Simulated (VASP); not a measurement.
Input of a VASP 6.6.1 run:

Contents of INCAR:

```
ALGO = Normal ; DIPOL = 0.5 0.5 0.296
EDIFF = 1E-8 ; ENCUT = 750
GGA = PE ; GGA_COMPAT = False
IBRION = 8 ; IDIPOL = 3
ISIF = 2 ; ISMEAR = 0
LASPH = True ; LCHARG = False
LDIPOL = True ; LREAL = False
LWAVE = False ; NELM = 120
NELMDL = -8 ; NSW = 1
PREC = Accurate ; SIGMA = 0.01
```

The input KPOINTS:

```
k-points
0
Gamma
  12 12 1
```

The input POSCAR:

```
LiH
1.0
    3.0782453296     -0.0000003418      0.0000000000
   -1.5391223688      2.6658388255      0.0000000000
    0.0000000000      0.0000000000     25.3271890000
Li H
1 1
Direct
    0.3333333333      0.6666666667      0.2961244534
    0.0000000000      0.0000000000      0.2961244534
```

Potentials or basis: VASP PAW PBE potentials, release 64 (Li_sv, H).

Launch:

```console
$ cat potpaw_PBE.64/Li_sv/POTCAR potpaw_PBE.64/H/POTCAR > POTCAR
$ mpirun -np 1 vasp_std > vasp.out
```

Predict the highest phonon frequency at Γ.

1077 cm⁻¹.

What does it give for the most unstable mode?

32i cm⁻¹.

Phonon frequencies in cm⁻¹ (negative: imaginary):
```
              q point              frequencies
(0.000, 0.000, 0.000)  -32 -1 -1 733 1077 1077
```

Caveat: some modes are imaginary.

Follow-up:

There is a fault in the input of the VASP run above. The input combines linear response with the dipole correction (LDIPOL). VASP 6.6.1 accepts that, but its response along the slab's normal is then wrong, which can show as a false mode. The response step should run without the correction, or use finite differences.

The run was repeated with DIPOL, IDIPOL and LDIPOL removed from the response step, and nothing else changed.

|  | first run | second run |
| --- | --- | --- |
| lowest mode of the calculated cell (cm⁻¹) | -32 | -1 |
| highest mode of the calculated cell (cm⁻¹) | 1077 | 1077 |

A negative frequency stands for an imaginary one. With the change the lowest mode rises by 31 cm⁻¹. As far as this setting goes, the second run's values are the better ones. The other settings and the input cell are as before, and weren't tested.

Both runs used VASP 6.6.1, the later one in a build with local bug fixes that don't change this comparison. The second took 10 min on one core of an Intel Xeon 6975P-C, on a shared host.
